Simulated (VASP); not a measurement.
The system is MgO.

```xyz
2
Lattice="2.8499 0.0000 0.0000 -1.4249 2.4681 0.0000 0.0000 0.0000 2.6797" Properties=species:S:1:pos:R:3 pbc="T T T"
Mg    0.0000    0.0000    0.0000
O     0.0000    1.6454    1.3398
```

This cell differs from its parent crystal: strain -0.030 along x and y, +0.000 along z.

Base run:

- Program: VASP 6.6.1
- Functional: LDA
- Potentials or basis: VASP PAW LDA potentials, release 64 (Mg, O)
- Cutoff: 520 eV
- k mesh: 9 × 9 × 8
- Occupations: gaussian, width 0.05 eV
- Spin: no spin polarisation

Its results: band gap on the k mesh 3.32 eV, indirect (least direct gap 3.80 eV); pressure -3.4 GPa.

Problem. The run is repeated on the same cell with these changes: potentials or basis from VASP PAW LDA potentials, release 64 (Mg, O) to VASP PAW LDA potentials, release 64 (Mg_sv, O); cutoff from 520 eV to 600 eV; further incar settings from ALGO = Normal; EDIFF = 1e-06; NBANDS = 11 to ALGO = Normal; EDIFF = 1e-06; NBANDS = 15; valence electrons from 8 to 16. What comes out?

Solution. Band gap on the k mesh 3.35 eV, indirect (least direct gap 3.83 eV); pressure -1.5 GPa.

Caveats: the cutoff is under 1.25 times the usual one of these potentials, so pressure, stress and relaxed cells hold a basis-set (Pulay) error (some runs).

A k mesh can miss the band edges.

Refining the calculation:

There is a fault in the input of one of the VASP runs behind these results (MgO, LDA, 9×9×8 mesh, Mg_sv). ENCUT = 600 eV leaves little margin over the default cutoff (ENMAX) of the Mg_sv potential. An incomplete basis shows most in the stress, where it acts as a false pressure (Pulay stress), and so also in a relaxed cell. The usual choice for stresses is about 1.3 times the largest ENMAX.

So the calculation was run again with this line in the INCAR, and nothing else changed:

```
ENCUT = 650
```

|  | first run | second run |
| --- | --- | --- |
| pressure (GPa) | -1.50 | -1.86 |
| gap on the k mesh (eV) | 3.35 | 3.35 |

With the change the pressure falls by 0.36 GPa. As far as this setting goes, the second run's values are the better ones. The other settings and the input cell are as before, and weren't tested.

Both runs used VASP 6.6.1, the later one in a build with local bug fixes that don't change this comparison. The second took 6.9 s on one core of an Intel Xeon 6975P-C, on a shared host.

Launch command of the runs: `mpirun -np 1 vasp_std > vasp.out`
